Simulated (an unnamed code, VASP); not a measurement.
# W2N: VASP beside the unnamed code

One calculation is typed for both programs; each brings its own data sets. How far apart do they land? The cell is taken from a series of runs on this material, whose earlier steps may have relaxed, scaled, displaced or heated it; both programs get it as it stands.

Method: plane waves, with VASP 6.6.1 beside it; PBE, in the unnamed code.

**1. Set-up**

The cell holds 3 atoms: 1 N and 2 W. Its edges and angles: a = 2.724 Å, b = 2.766 Å, c = 29.624 Å, α = 90.0°, β = 90.0°, γ = 119.5°. Vacuum lies along c.

Structure file:

```cif
data_structure
_symmetry_space_group_name_H-M 'P 1'
_symmetry_Int_Tables_number 1
_cell_length_a 2.7241
_cell_length_b 2.7659
_cell_length_c 29.6237
_cell_angle_alpha 90.000
_cell_angle_beta 90.000
_cell_angle_gamma 119.501
_cell_volume 194.26
loop_
_atom_site_label
_atom_site_type_symbol
_atom_site_fract_x
_atom_site_fract_y
_atom_site_fract_z
_atom_site_occupancy
N1 N 0.00000 0.00000 0.33757 1
W2 W 0.33149 0.66297 0.38733 1
W3 W 0.66851 0.33703 0.28781 1
```

**2. The unnamed code: zone-centre phonons, PBE**

The unnamed code runs on its PAW soft_1 files.

Second derivatives magnify differences that forces hide, and they need a tight electronic threshold.

input.yaml reads:

```yaml
crystal:
  lattice:
    - [2.7240801518, 0.0, 0.0]
    - [-1.3620400759, 2.4072679729, 0.0]
    - [0.0, 0.0, 29.6237063742]
  atoms:
    - { symbol: "N", position: [0.0, 0.0, 0.3375674831] }
    - { symbol: W, position: [0.3314852803, 0.6629705605, 0.3873253216] }
    - { symbol: W, position: [0.6685147197, 0.3370294395, 0.2878096446] }
  periodic: [true, true, false]
kpoints:
  mp_grid: { grid: [18, 18, 1] }
hamiltonian:
  xc: pbe
  pseudopotentials: { kind: paw, paw: { folder: soft_1 } }
scf:
  occupations: { method: methfessel_paxton, width: 0.2 }
output:
  eigenvalues: true
phonons:
  method: dfpt
```

The run is started by

```sh
> dft run input.yaml --threads 4 --pin off --max-ram 16384MiB --backend cpu --events-out ev --progress --plain --runs-dir out
```

Numbers of over 12 decimals in the logs are rounded to 6 here.

The log of the run:

```text
Warning: crystal.symmetry: narrowed to the stabiliser of the run's FFT grids — unitary ops 4 → 2. A phonons.method: dfpt run fills in the rows of the dynamical matrix that it does not solve by its symmetry operations, which is exact only for operations that map its FFT grids onto themselves: filled in by any other, the frequencies could depend on the order in which like atoms are typed, or, by more than the grids' own error, on where the crystal sits among the grids' points. Excluded: 2 operations. The run can therefore solve more perturbations, solve them on more k-points, or both, and cost more. [rest of the remark cut]
Engine: dft, aarch64-unknown-linux-gnu
Pseudopotentials: kind: paw
Pseudopotential: N, paw, valence charge 5, recommended cutoff 420 eV (normal), soft_1/N.paw
Pseudopotential: W, paw, valence charge 14, recommended cutoff 420 eV (normal), soft_1/W.paw
Functional definition: PBE
  parameter kappa = 0.804
  parameter beta = 0.066725
  exchange = pbe_x(kappa = kappa, mu = beta*pi^2/3)
  correlation = pbe_c(beta = beta)
Crystal: 3 atoms, lattice volume = 194.260 Å³
Basis set: ecut = 420 eV, 3807 PW (Γ), exchange–correlation on 40×40×400 points (8 copies of the dense FFT grid, shifted against one another)
Bands: 21, of which v1, the nominal top of the filled ones, is band 17 counted from 1 (16 counted from 0)
Symmetry: 4 space group operations
k-points: 91 of 324 (irreducible under 2 space group operations, time reversal used)
Non-local potential: N, projectors of the file, l = 0: 2, l = 1: 2, l = 2: 1
Non-local potential: W, projectors of the file, l = 0: 3, l = 1: 2, l = 2: 2, l = 3: 1
PAW form: soft (Blöchl's): semilocal exchange-correlation on the pseudo side does not see the compensation charge
PAW one-centre angular grid: N, 110 points (default); XC on 64 Gauss nodes
PAW one-centre angular grid: W, 590 points (default); XC on 64 Gauss nodes
Initial density: superposition of atomic densities (neutral atoms: chi_scale 0, normalization atom)
Initial wavefunctions: pseudopotential atomic-orbital guess
Functional: x = pbe(κ = 0.804, μ = 0.219515), c = pbe(β = 0.066725)
SCF iter   1: F=—  HF=-21154.782314 eV  |F-HF|=—  |Δ(HF+E_count)|=         —  Δρ=5.51e-2  dr2=7.87e0  ethr=3.10e-3  ⟨swp⟩=12.0  Hψ=16051  notcnv=0
preconditioner: auto → LDOS  [metal: Δε(μ)=0.048 eV  Ē_g=8.292 eV  σ=0.200 eV  W_gap=0.20  n_scr=18 (ndim 8)  ℏωp=11.0 eV  f_vac=0.736  D(μ)=2.39/eV (n_scr^D=14)  β→1.0]
SCF iter   2: F=—  HF=-21153.167330 eV  |F-HF|=—  |Δ(HF+E_count)|=    1.61e0  S|Δr|=    0.00e0  Δρ=2.30e-2  dr2=7.71e-1  ethr=3.10e-3  ⟨swp⟩=4.1  Hψ=6342  notcnv=0  defer=23
SCF iter   3: F=—  HF=-21152.944981 eV  |F-HF|=—  |Δ(HF+E_count)|=   2.22e-1  S|Δr|=    0.00e0  Δρ=4.35e-3  dr2=4.42e-2  ethr=2.34e-3  ⟨swp⟩=3.3  Hψ=5158  notcnv=0
SCF iter   4: F=—  HF=-21152.943480 eV  |F-HF|=—  |Δ(HF+E_count)|=   1.50e-3  S|Δr|=    0.00e0  Δρ=1.48e-3  dr2=7.52e-3  ethr=1.34e-4  ⟨swp⟩=3.3  Hψ=4127  notcnv=0
SCF iter   5: F=—  HF=-21152.942482 eV  |F-HF|=—  |Δ(HF+E_count)|=   9.98e-4  S|Δr|=    0.00e0  Δρ=4.60e-4  dr2=4.33e-4  ethr=2.28e-5  ⟨swp⟩=3.7  Hψ=4374  notcnv=0
SCF iter   6: F=—  HF=-21152.942612 eV  |F-HF|=—  |Δ(HF+E_count)|=   1.30e-4  S|Δr|=    0.00e0  Δρ=1.33e-4  dr2=7.65e-5  ethr=1.31e-6  ⟨swp⟩=3.8  Hψ=4581  notcnv=0
SCF iter   7: F=—  HF=-21152.942634 eV  |F-HF|=—  |Δ(HF+E_count)|=   2.25e-5  S|Δr|=    0.00e0  Δρ=3.73e-5  dr2=5.64e-6  ethr=2.32e-7  ⟨swp⟩=3.9  Hψ=3880  notcnv=0
SCF iter   8: F=—  HF=-21152.942627 eV  |F-HF|=—  |Δ(HF+E_count)|=   7.56e-6  S|Δr|=    0.00e0  Δρ=9.69e-6  dr2=2.42e-7  ethr=1.71e-8  ⟨swp⟩=3.8  Hψ=4610  notcnv=0
SCF iter   9: F=—  HF=-21152.942625 eV  |F-HF|=—  |Δ(HF+E_count)|=   1.79e-6  S|Δr|=    0.00e0  Δρ=1.94e-6  dr2=1.22e-8  ethr=7.32e-10  ⟨swp⟩=4.1  Hψ=4533  notcnv=0
SCF iter  10: F=—  HF=-21152.942625 eV  |F-HF|=—  |Δ(HF+E_count)|=   1.83e-8  S|Δr|=    0.00e0  Δρ=5.19e-7  dr2=3.72e-10  ethr=3.71e-11  ⟨swp⟩=4.5  Hψ=4865  notcnv=0
SCF iter  11: F=—  HF=-21152.942625 eV  |F-HF|=—  |Δ(HF+E_count)|=   6.26e-9  S|Δr|=    0.00e0  Δρ=1.19e-7  dr2=1.76e-11  ethr=1.13e-12  ⟨swp⟩=4.3  Hψ=5222  notcnv=0
SCF iter  12: F=-21152.942625 eV  HF=-21152.942625 eV  |F-HF|=6.18e-11  |Δ(HF+E_count)|=  3.60e-10  S|Δr|=    0.00e0  Δρ=2.07e-8  dr2=5.70e-13  ethr=1.00e-12  ⟨swp⟩=15.9  Hψ=16311  notcnv=0
SCF 1 converged in 12 iterations: F = -21152.942625 eV  dr2 = 5.70e-13
  greatest PAW one-centre occupation: 0.999 electrons in one spin orbital (limit 2), on the W atom at site 2 (counted from 0), in its partial waves of l = 0
DFPT response loops at Γ: preconditioner auto → none (partly filled bands, converged f_vac=0.740); β = 0.50; Broyden in place of MSR1
SCF converged after 12 iterations
Stability not checked: this state was not tested for a lower state beside it, because cold or Methfessel-Paxton smearing, or corrected tetrahedra, fill the levels in a way that the test cannot read (fill_not_monotonic; see scf.lower_state_search)
Free energy (F): -21152.942625 eV
Harris-Foulkes:  -21152.942625 eV  (|F-HF|=6.18e-11)
Internal energy: -21152.943475 eV  (E = F + TS)
E sigma→0 (E₀):  -21152.942838 eV
Entropy (-TS):   0.000850 eV (0.283 meV/atom)
Fermi energy:    -5.333788 eV
--- Per-component energies (eV) ---
  E_band       = -1032.169911
  E_kinetic    = 971.520223
  E_local      = -87711.537589  (includes V_loc(G=0)·N_el)
  E_nonlocal   = -15.055600
  E_hartree    = 43301.253559
  E_xc         = -592.456550
  E_vxc        = -534.911784  (∫ρ·V_xc dr)
  E_paw        = -17283.554705  (= ΣΔE_a)
  E_vpaw       = -344.693418  (= ΣTr[D̂ρ^β])
  E_aug_tail   = 0.001133  (compensation charges beyond the density's cutoff)
  E_ewald      = 40176.886055
  E_smearing   = 0.000850  (= −TS)
  E_closure    = 0.000000  (closes the sum)
  Σ components = -21152.942625   (vs F -21152.942625, Δ=0.00e0)
--- Band table (eV; the first three rows and the last of 91) ---
  k-point 0: bands = [... 13 lower, -6.7167, -6.6991, -6.5585, -6.5570, -6.0698, -4.8313, -4.4379, -3.5090]
  k-point 1: bands = [... 13 lower, -7.1458, -6.6333, -6.6059, -6.2831, -5.9497, -4.9598, -4.4597, -3.2981]
  k-point 2: bands = [... 13 lower, -7.7009, -6.7956, -6.5139, -6.0567, -5.5942, -5.1397, -4.4455, -3.1789]
  k-point 90: bands = [... 13 lower, -7.3986, -7.0975, -6.6582, -5.1900, -4.0972, -3.6213, -2.3057, -1.8226]
--- Phonons (Γ-DFPT): 9 representative perturbations + reference, on 91 of 324 k-points (Σ response iterations 49) ---
  ASR residual: 1.747e-5 → 0.000e0 eV/Å²; symmetrization residual: 8.368e-6 eV/Å²
  The last average, over the group as it would stand without the narrowing to the FFT grids, took up to 3.278e-6 eV/Å² of the zone centre's force constants
  ASR residual per site (eV/Å²): 7.62e-6 1.75e-5 1.54e-5
  Γ frequencies (cm⁻¹): 0.00 0.00 0.00 85.03 90.40 154.62 316.82 326.00 562.04
  non-analytic LO–TO correction: not included (Born effective charges unavailable; polar crystals: no LO–TO splitting at Γ)
```

Run time: 2.1 min. Hardware: 4 threads of Arm Neoverse V1, shared host; peak memory 1.3 GiB.

(Continued in part 2 of 2.)

[Lines on the potential files, build, host, timing and source positions are cut from VASP's logs without a mark.]

[Logs are printed without paths, hosts, clocks, repeated set-up lines and the standing remarks that a program may print on its own settings, such as how far it seeks lower states.]

[Hosts, paths, dates, database ids (printed as entryN), source tags and the programs' standing remarks are cut or masked in the printed files.]

[VASP runs that did not converge can be left out without a line of their own.]
